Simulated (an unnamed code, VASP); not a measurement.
# Cross-check of ZrSe2 between VASP and the unnamed code, part 2 of 2

Aim: how closely do two programs agree when they are given the same cell, functional and k mesh? The cell is taken from a series of runs on this material, whose earlier steps may have relaxed, scaled, displaced or heated it; both programs get it as it stands.

VASP 6.6.1 and the unnamed code.

So far: Set-up; VASP: zone-centre phonons, LDA, pair 1.

## Step 3: unnamed code: zone-centre phonons, LDA, pair 1

Level of this step: the unnamed code beside VASP: Kohn-Sham DFT, plane waves, LDA (unnamed code).

The unnamed code runs on its PAW soft_1 files.

The same cell, functional (in two slightly different forms) and mesh now go to the unnamed code, which takes its cutoff from its data sets.

File input.yaml:

```yaml
crystal:
  lattice:
    - [3.6130792839, 0.0, 0.0]
    - [-1.806539642, 3.0977282613, 0.0]
    - [0.0, 0.0, 30.46]
  atoms:
    - { symbol: Zr, position: [0.3324787146, 0.6649574293, 0.3282994091] }
    - { symbol: Se, position: [0.667093976, 0.334187952, 0.3833804827] }
    - { symbol: Se, position: [0.667093976, 0.334187952, 0.2732183355] }
  periodic: [true, true, false]
kpoints:
  mp_grid: { grid: [9, 9, 1] }
hamiltonian:
  xc: lda
  pseudopotentials: { kind: paw, paw: { folder: soft_1 }, xc_functional: pbe }
scf:
  occupations: { method: fixed }
output:
  eigenvalues: true
phonons:
  method: dfpt
```

Launch:

```sh
> dft run input.yaml --threads 4 --pin off --max-ram 16384MiB --backend cpu --events-out ev --progress --plain --runs-dir out
```

Numbers of over 12 decimals in the logs are rounded to 6 here.

What it wrote:

```text
Warning: crystal.symmetry: narrowed to the stabiliser of the run's FFT grids — unitary ops 4 → 2. A phonons.method: dfpt run fills in the rows of the dynamical matrix that it does not solve by its symmetry operations, which is exact only for operations that map its FFT grids onto themselves: filled in by any other, the frequencies could depend on the order in which like atoms are typed, or, by more than the grids' own error, on where the crystal sits among the grids' points. Excluded: 2 operations. The run can therefore solve more perturbations, solve them on more k-points, or both, and cost more. [rest of the remark cut]
Engine: dft, aarch64-unknown-linux-gnu
Pseudopotentials: kind: paw
Pseudopotential: Zr, paw, valence charge 12, recommended cutoff 420 eV (normal), soft_1/Zr.paw
Pseudopotential: Se, paw, valence charge 16, recommended cutoff 420 eV (normal), soft_1/Se.paw
Functional definition: SPW92
  exchange = slater_x
  correlation = pw_c
Crystal: 3 atoms, lattice volume = 340.919 Å³
Basis set: ecut = 420 eV, 6537 PW (Γ), exchange–correlation on 60×60×432 points (8 copies of the dense FFT grid, shifted against one another)
Bands: 27, of which v1, the nominal top of the filled ones, is band 22 counted from 1 (21 counted from 0)
Symmetry: 4 space group operations
k-points: 25 of 81 (irreducible under 2 space group operations, time reversal used)
Non-local potential: Zr, projectors of the file, l = 0: 3, l = 1: 2, l = 2: 2, l = 3: 1
Non-local potential: Se, projectors of the file, l = 0: 2, l = 1: 2, l = 2: 3, l = 3: 1
PAW form: soft (Blöchl's): semilocal exchange-correlation on the pseudo side does not see the compensation charge
PAW frozen core: Zr, regenerated for the run's functional, and the local potential with it (the file was generated under x = pbe(κ = 0.804, μ = 0.219515), c = pbe(β = 0.066725))
PAW frozen core: Se, regenerated for the run's functional, and the local potential with it (the file was generated under x = pbe(κ = 0.804, μ = 0.219515), c = pbe(β = 0.066725))
PAW one-centre angular grid: Zr, 590 points (default); XC on 64 Gauss nodes
PAW one-centre angular grid: Se, 590 points (default); XC on 64 Gauss nodes
Initial density: superposition of atomic densities (neutral atoms: chi_scale 0, normalization atom)
Initial wavefunctions: pseudopotential atomic-orbital guess
Functional: x = slater, c = lda
SCF iter   1: F=—  HF=-14848.034714 eV  |F-HF|=—  |Δ(HF+E_count)|=         —  Δρ=1.77e-2  dr2=1.65e0  ethr=3.10e-3  ⟨swp⟩=7.0  Hψ=3062  notcnv=0  defer=64
preconditioner: auto → Resta (q_TF=auto, 1.940 Å⁻¹)  ε∞=1.9  [insulator: Δε(μ)=1.038 eV  Ē_g=8.374 eV  n_scr=18 (ndim 8)  ℏωp=8.0 eV  f_vac=0.761  ε∞_Penn≈1.9  vacuum switching on, ρ_ref=5.1e-3 e/Å³]
SCF iter   2: F=—  HF=-14847.524431 eV  |F-HF|=—  |Δ(HF+E_count)|=   5.10e-1  Δρ=7.27e-3  dr2=2.67e-1  ethr=3.10e-3  ⟨swp⟩=3.3  Hψ=1392  notcnv=0  defer=58
SCF iter   3: F=—  HF=-14847.488870 eV  |F-HF|=—  |Δ(HF+E_count)|=   3.56e-2  Δρ=4.59e-3  dr2=1.84e-1  ethr=6.07e-4  ⟨swp⟩=3.9  Hψ=1245  notcnv=0  defer=71
SCF iter   4: F=—  HF=-14847.459094 eV  |F-HF|=—  |Δ(HF+E_count)|=   2.98e-2  Δρ=1.60e-3  dr2=8.87e-3  ethr=4.19e-4  ⟨swp⟩=3.0  Hψ=981  notcnv=0  defer=71
SCF iter   5: F=—  HF=-14847.458518 eV  |F-HF|=—  |Δ(HF+E_count)|=   5.75e-4  Δρ=3.73e-4  dr2=3.29e-4  ethr=2.02e-5  ⟨swp⟩=3.5  Hψ=1402  notcnv=0  defer=75
SCF iter   6: F=—  HF=-14847.458572 eV  |F-HF|=—  |Δ(HF+E_count)|=   5.38e-5  Δρ=7.10e-5  dr2=2.02e-5  ethr=7.47e-7  ⟨swp⟩=3.6  Hψ=1571  notcnv=0  defer=75
SCF iter   7: F=—  HF=-14847.458568 eV  |F-HF|=—  |Δ(HF+E_count)|=   3.90e-6  Δρ=2.93e-5  dr2=2.37e-6  ethr=4.59e-8  ⟨swp⟩=3.4  Hψ=1372  notcnv=0  defer=75
SCF iter   8: F=—  HF=-14847.458642 eV  |F-HF|=—  |Δ(HF+E_count)|=   7.41e-5  Δρ=5.31e-6  dr2=8.90e-8  ethr=5.39e-9  ⟨swp⟩=3.2  Hψ=1440  notcnv=0  defer=74
SCF iter   9: F=—  HF=-14847.458642 eV  |F-HF|=—  |Δ(HF+E_count)|=   1.88e-7  Δρ=1.12e-6  dr2=5.59e-9  ethr=2.02e-10  ⟨swp⟩=4.0  Hψ=1498  notcnv=0  defer=73
SCF iter  10: F=—  HF=-14847.458642 eV  |F-HF|=—  |Δ(HF+E_count)|=   2.64e-8  Δρ=4.06e-7  dr2=9.53e-10  ethr=1.27e-11  ⟨swp⟩=3.1  Hψ=1220  notcnv=0  defer=71
SCF iter  11: F=-14847.458642 eV  HF=-14847.458642 eV  |F-HF|=4.24e-10  |Δ(HF+E_count)|=   2.78e-9  Δρ=1.28e-7  dr2=8.84e-11  ethr=1.00e-12  ⟨swp⟩=22.3  Hψ=7163  notcnv=0
SCF 1 converged in 11 iterations: F = -14847.458642 eV  dr2 = 8.84e-11
  greatest PAW one-centre occupation: 1.000 electrons in one spin orbital (limit 2), on the Se atom at site 2 (counted from 0), in its partial waves of l = 2
DFPT response loops at Γ: preconditioner auto → none (the input reference at scf.mixing.eps_inf says where Resta's filter doesn't serve); β = 0.50; Broyden in place of MSR1
SCF converged after 11 iterations
Free energy (F): -14847.458642 eV
Harris-Foulkes:  -14847.458642 eV  (|F-HF|=4.24e-10)
Internal energy: -14847.458642 eV  (E = F + TS)
E sigma→0 (E₀):  -14847.458642 eV
Fermi energy:    -6.462591 eV
--- Per-component energies (eV) ---
  E_band       = -1537.729693
  E_kinetic    = 541.412041
  E_local      = -97912.792511  (includes V_loc(G=0)·N_el)
  E_nonlocal   = -623.123683
  E_hartree    = 48653.942639
  E_xc         = -324.342140
  E_vxc        = -365.200395  (∫ρ·V_xc dr)
  E_paw        = -6950.346279  (= ΣΔE_a)
  E_vpaw       = -485.908274  (= ΣTr[D̂ρ^β])
  E_aug_tail   = -0.000785  (compensation charges beyond the density's cutoff)
  E_ewald      = 41762.986956
  E_core_change = 4.805120  (= ΣΔE_core)
  E_smearing   = -0.000000  (= −TS)
  E_closure    = 0.000000  (closes the sum)
  Σ components = -14847.458642   (vs F -14847.458642, Δ=0.00e0)
--- Band table (eV; the first three rows and the last of 25) ---
  k-point 0: bands = [... 18 lower, -7.5870, -7.0197, -6.6873, -6.6049, -4.5729, -2.6670, -2.6633, -2.6209, ... 1 higher]
  k-point 1: bands = [... 18 lower, -7.5474, -7.4586, -6.9291, -6.5154, -4.7394, -2.8401, -2.8189, -2.7332, ... 1 higher]
  k-point 2: bands = [... 18 lower, -8.2313, -7.4226, -7.2585, -6.6872, -5.2893, -2.9046, -2.8964, -2.6749, ... 1 higher]
  k-point 24: bands = [... 18 lower, -9.0405, -8.1851, -7.7987, -6.7794, -5.5395, -2.9063, -2.4674, -2.1647, ... 1 higher]
--- Phonons (Γ-DFPT): 9 representative perturbations + reference, on 25 of 81 k-points (Σ response iterations 43) ---
  ASR residual: 2.400e-4 → 0.000e0 eV/Å²; symmetrization residual: 9.431e-6 eV/Å²
  The last average, over the group as it would stand without the narrowing to the FFT grids, took up to 6.056e-6 eV/Å² of the zone centre's force constants
  ASR residual per site (eV/Å²): 2.40e-4 1.28e-4 1.34e-4
  Γ frequencies (cm⁻¹): 0.00 0.00 0.00 64.76 69.34 188.80 193.87 217.92 262.50
  non-analytic LO–TO correction: not included (Born effective charges unavailable; polar crystals: no LO–TO splitting at Γ)
```

Elapsed: 85 s, on 4 threads of Arm Neoverse V1, shared host; peak memory 1.2 GiB.

## Step 4: Differences

Known differences besides the potentials themselves: the two LDA forms differ slightly; fixed occupations in the unnamed code, narrow Gaussian smearing in VASP; the unnamed code cuts the interaction across the vacuum, VASP repeats the sheet with a dipole correction (LDIPOL); the data sets hold 44 valence electrons in the unnamed code (on its PAW soft_1 files) and 24 in VASP; the cutoff is 420 eV in the unnamed code and 500 eV in VASP; VASP's log shows a relativistic correction to its local exchange, the unnamed code's none. Total energies have different zeros and are not compared.

Both answers:

```
                              quantity  unnamed   VASP  difference
frequency 1 of the sorted lists (cm⁻¹)     0.0  -164.5      +164.5
```

That frequency is where the two lists differ most. Here are all the zone-centre modes by rising frequency (cm⁻¹; imaginary ones negative). Three are rigid translations and should lie at zero:

```
program                                                       modes
 unnamed      0.0, 0.0, 0.0, 64.8, 69.3, 188.8, 193.9, 217.9, 262.5
   VASP  -164.5, -0.1, -0.1, 65.7, 70.3, 190.1, 195.3, 218.8, 359.6
```

Not compared: the zone-centre modes one by one (VASP has an acoustic mode far from zero). Where the cell holds vacuum, a pressure given here is an average over it and none of the material.

## Step 5: unnamed code: zone-centre phonons, LDA, pair 2

Second derivatives magnify differences that forces hide, and they need a tight electronic threshold.

The cell is taken from a series of runs on this material, whose earlier steps may have relaxed, scaled, displaced or heated it; both programs get it as it stands.

input.yaml, the sections that differ from step 3:

```yaml
crystal:
  lattice:
    - [3.6130792839, 0.0, 0.0]
    - [-1.806539642, 3.1290184457, 0.0]
    - [0.0, 0.0, 30.46]
  atoms:
    - { symbol: Zr, position: [0.3333333333, 0.6666666667, 0.3282994091] }
    - { symbol: Se, position: [0.6666666667, 0.3333333333, 0.3832112574] }
    - { symbol: Se, position: [0.6666666667, 0.3333333333, 0.2733875608] }
  periodic: [true, true, false]
# kpoints, hamiltonian, scf, output, phonons: as in step 3
```

What it wrote:

```text
[...]
Crystal: 3 atoms, lattice volume = 344.362 Å³
Basis set: ecut = 420 eV, 6629 PW (Γ), exchange–correlation on 50×50×432 points (8 copies of the dense FFT grid, shifted against one another)
Bands: 27, of which v1, the nominal top of the filled ones, is band 22 counted from 1 (21 counted from 0)
Symmetry: 12 space group operations
[...]
k-point 2: bands = [... 18 lower, -8.2497, -7.4097, -7.2761, -6.6862, -5.3163, -2.9272, -2.8977, -2.7161, ... 1 higher]
  k-point 24: bands = [... 18 lower, -9.0527, -8.1943, -7.8077, -6.7649, -5.5780, -2.9344, -2.5022, -2.2405, ... 1 higher]
[...]
ASR residual: 1.200e-4 → 0.000e0 eV/Å²; symmetrization residual: 4.064e-5 eV/Å²
[...]
ASR residual per site (eV/Å²): 1.20e-4 9.84e-5 1.13e-4
  Γ frequencies (cm⁻¹): 0.00 0.00 0.00 64.17 64.17 191.96 191.96 217.26 259.51
[...]
[key lines of the parts left out:]
SCF converged after 11 iterations
Free energy (F): -14847.461401 eV
Fermi energy:    -6.473628 eV
```

Elapsed: 65 s, on 4 threads of Arm Neoverse V1, shared host; peak memory 1.2 GiB.

## Step 6: VASP: zone-centre phonons, LDA, pair 2

The same cell, functional (in two slightly different forms) and mesh now go to VASP, with its own data sets.

File INCAR:

```
SYSTEM = ZrSe2
PREC = Accurate
ENCUT = 500
EDIFF = 1E-08
NELM = 120
ISMEAR = 0
SIGMA = 0.01
LREAL = .FALSE.
ALGO = Normal
GGA = CA
NBANDS = 18
LASPH = .TRUE.
LORBIT = 11
LWAVE = .FALSE.
LCHARG = .FALSE.
ISIF = 2
LDIPOL = .TRUE.
IDIPOL = 3
DIPOL = 0.5 0.5 0.328
LVHAR = .TRUE.
IBRION = 8
GGA_COMPAT = .FALSE.
EFERMI = MIDGAP
NELMDL = -8
KPAR = 2
```

File POSCAR:

```
ZrSe2
1.0
    3.6130792839      0.0000000000      0.0000000000
   -1.8065396420      3.1290184457      0.0000000000
    0.0000000000      0.0000000000     30.4600000000
Zr Se
1 2
Direct
    0.3333333333      0.6666666667      0.3282994091
    0.6666666667      0.3333333333      0.3832112574
    0.6666666667      0.3333333333      0.2733875608
```

File KPOINTS:

```
Automatic mesh
0
Gamma
9 9 1
0 0 0
```

PAW data sets: Zr_sv and Se (LDA family, release 64).

Launch:

```sh
> mpirun -np 2 vasp_std
```

What it wrote:

```text
[... set-up lines as in an earlier step ...]
 entering main loop
       N       E                     dE             d eps       ncg     rms          rms(c)
DAV:   1     0.152120966113E+03    0.15212E+03   -0.10064E+04   568   0.943E+02
DAV:   2    -0.406734328709E+01   -0.15619E+03   -0.15335E+03   608   0.210E+02
DAV:   3    -0.222288210815E+02   -0.18161E+02   -0.18115E+02   794   0.624E+01
DAV:   4    -0.225665011978E+02   -0.33768E+00   -0.33695E+00   624   0.933E+00
[...]
DAV:  27    -0.210530422352E+02   -0.55547E-07    0.73858E-10   408   0.926E-05    0.382E-05
DAV:  28    -0.210530422731E+02   -0.37851E-07    0.93653E-10   340   0.610E-05    0.161E-05
DAV:  29    -0.210530422794E+02   -0.63321E-08    0.10947E-09   282   0.251E-05
   1 F= -.21053042E+02 E0= -.21053042E+02  d E =0.000000E+00
 Linear response reoptimize wavefunctions to high precision
DAV:   1    -0.210530422832E+02   -0.37478E-08    0.11187E-09   348   0.166E-05
DAV:   2    -0.210530422831E+02    0.83674E-10    0.11431E-09   270   0.491E-06
[...]
RMM:  14    -0.787524490769E-01   -0.14398E-09   -0.11291E-07  3870   0.550E-05    0.439E-06
RMM:  15    -0.787524577023E-01   -0.86254E-08    0.12994E-07  3792   0.301E-05    0.280E-06
RMM:  16    -0.787524613547E-01   -0.36524E-08   -0.30336E-08  3749   0.168E-05    0.426E-06
 first order change of Fermi-energy   0.69417E-04
 force on displaced ion       2 direction 1 :  -2.596   0.004   0.005
 Linear response progress:
  Degree of freedom:   4/  4
       N       E                     dE             d eps       ncg     rms          rms(c)
RMM:   1    -0.152830011582E+00   -0.15283E+00   -0.13905E-01  1115   0.169E+00
RMM:   2    -0.116940661704E+00    0.35889E-01   -0.18688E-02   830   0.616E-01    0.243E-01
RMM:   3    -0.114387801662E+00    0.25529E-02   -0.97645E-03   782   0.315E-01    0.182E-01
RMM:   4    -0.113189719340E+00    0.11981E-02   -0.93226E-04   787   0.130E-01    0.907E-02
[...]
RMM:  19    -0.113645593056E+00    0.19896E-06    0.53448E-08   940   0.425E-05    0.254E-06
RMM:  20    -0.113645572006E+00    0.21050E-07   -0.11718E-07   956   0.228E-05    0.191E-06
RMM:  21    -0.113645573224E+00   -0.12175E-08    0.43719E-08   942   0.109E-05    0.182E-06
 first order change of Fermi-energy   0.54825E-01
 force on displaced ion       2 direction 3 :   0.000  -0.000  -4.053
 Linear response finished
```

OUTCAR, selected parts (step 6):

```text
  Total        0.0925471      0.0925471      0.1337575     -0.0000000      0.0000000     -0.0000000
  in kB        0.4305842      0.4305842      0.6223193     -0.0000000      0.0000000     -0.0000000
  external PRESSURE =       0.4944959 kB  Pullay stress =       0.0000000 kB

 POSITION                                       TOTAL-FORCE (eV/Angst)
 -----------------------------------------------------------------------------------
     -0.00000      2.08601     10.00000         0.000000     -0.000000     -0.000000
      1.80654      1.04301     11.67261        -0.000000      0.000000      0.043020
      1.80654      1.04301      8.32739        -0.000000      0.000000     -0.043020
 -----------------------------------------------------------------------------------
    total drift:                                0.000000     -0.000000      0.000029

[... 2 further parts left out ...]
```

## Step 7: Side by side

What differs besides the data sets and the points named for the pairs above, as far as they apply: the data sets hold 44 valence electrons in the unnamed code (on its PAW soft_1 files) and 24 in VASP. Total energies have different zeros and are not compared.

The two programs side by side:

```
                              quantity  unnamed   VASP  difference
frequency 1 of the sorted lists (cm⁻¹)     0.0  -164.1      +164.1
```

That frequency is where the two lists differ most. Here are all the zone-centre modes by rising frequency (cm⁻¹; imaginary ones negative). Three are rigid translations and should lie at zero:

```
program                                                       modes
 unnamed      0.0, 0.0, 0.0, 64.2, 64.2, 192.0, 192.0, 217.3, 259.5
   VASP  -164.1, -0.2, -0.2, 64.9, 64.9, 192.9, 192.9, 218.1, 356.7
```

Not compared: the zone-centre modes one by one (VASP has an acoustic mode far from zero). Where the cell holds vacuum, a pressure given here is an average over it and none of the material.

## Step 8: Summary of results

| Property | Result |
| --- | --- |
| difference in frequency 1 of the sorted lists (zone-centre phonons, LDA, pair 1) | 165 cm⁻¹ |
| difference in frequency 1 of the sorted lists (zone-centre phonons, LDA, pair 2) | 164 cm⁻¹ |

**Reading.** The difference in frequency 1 of the sorted lists is 165 cm⁻¹ (zone-centre phonons, LDA, pair 1). The data sets hold unlike numbers of valence electrons (44 in the unnamed code and 24 in VASP), so part of the differences may come from the potentials. What causes the difference of the zone-centre phonons, LDA, pair 1 pair stays open here. What causes the difference of the zone-centre phonons, LDA, pair 2 pair stays open here. 1 further pair of this series is not shown here. How closely two codes agree says nothing of how well the functional describes the real material.

## Rerun: the dipole correction in a response run

The input of VASP's phonon run in step 6 combines linear response (IBRION = 8) with the dipole correction (LDIPOL). VASP doesn't warn of that, but in this version the combination can spoil the modes that move atoms along the normal. The modes show it: a free slab can be moved in any direction at no cost, so three of them must be zero, yet only two lie within 10 cm⁻¹ of zero.

The rerun leaves the dipole correction out. Changes to INCAR:

```diff
-LDIPOL = .TRUE.
-IDIPOL = 3
-DIPOL = 0.5 0.5 0.328
-LVHAR = .TRUE.
-KPAR = 2
+KPAR = 4
```

KPAR shares the k points among the ranks. The runs of the test:

| run | LDIPOL |
| --- | --- |
| first run | on |
| rerun | off |
| finite displacements | on |

The modes in cm⁻¹, with imaginary ones negative and each column sorted, so that a row need not be the same vibration throughout:

| no. | first run | rerun | finite displacements | unnamed code, unchanged |
| --- | --- | --- | --- | --- |
| 1 | -164.1 | 0.0 | 0.0 | 0.0 |
| 2 | -0.2 | 0.0 | 0.0 | 0.0 |
| 3 | -0.2 | 0.0 | 0.0 | 0.0 |
| 4 | 64.9 | 64.9 | 64.9 | 64.2 |
| 5 | 64.9 | 64.9 | 64.9 | 64.2 |
| 6 | 192.9 | 193.2 | 193.2 | 192.0 |
| 7 | 192.9 | 193.2 | 193.2 | 192.0 |
| 8 | 218.1 | 218.0 | 218.0 | 217.3 |
| 9 | 356.7 | 259.6 | 260.3 | 259.5 |

Finite displacements (IBRION = 6) are an independent check, and do work with the dipole correction. Row by row, the rerun and that check differ by at most 0.7 cm⁻¹. The first run was on 2 MPI ranks of Intel Xeon 6975P-C (Granite Rapids), shared host. The new runs used another build of VASP 6.6.1, on 4 MPI ranks of AMD EPYC (Zen 3) in a virtual machine, shared host.

Other runs of this study shared this setting, and were rerun too (modes are numbered from the lowest):

| run | quantity | first | rerun |
| --- | --- | --- | --- |
| LDA phonon run | mode 1 (cm⁻¹) | -164.5 | -0.1 |
|  | mode 9 (cm⁻¹) | 359.6 | 262.7 |

Row by row, the first run and the rerun differ most at no. 1 (-164.1 against 0.0 cm⁻¹) and no. 9 (356.7 against 259.6 cm⁻¹). Row by row, the rerun and the unnamed code differ by at most 1.3 cm⁻¹. These values supersede the first ones. Other numbers and conclusions above still rest on the first settings, and may be off too.

[Lines on the potential files, build, host, timing and source positions are cut from VASP's logs without a mark.]

[Logs are printed without paths, hosts, clocks, repeated set-up lines and the standing remarks that a program may print on its own settings, such as how far it seeks lower states.]

[Hosts, paths, dates, database ids (printed as entryN), source tags and the programs' standing remarks are cut or masked in the printed files.]

[VASP runs that did not converge can be left out without a line of their own.]
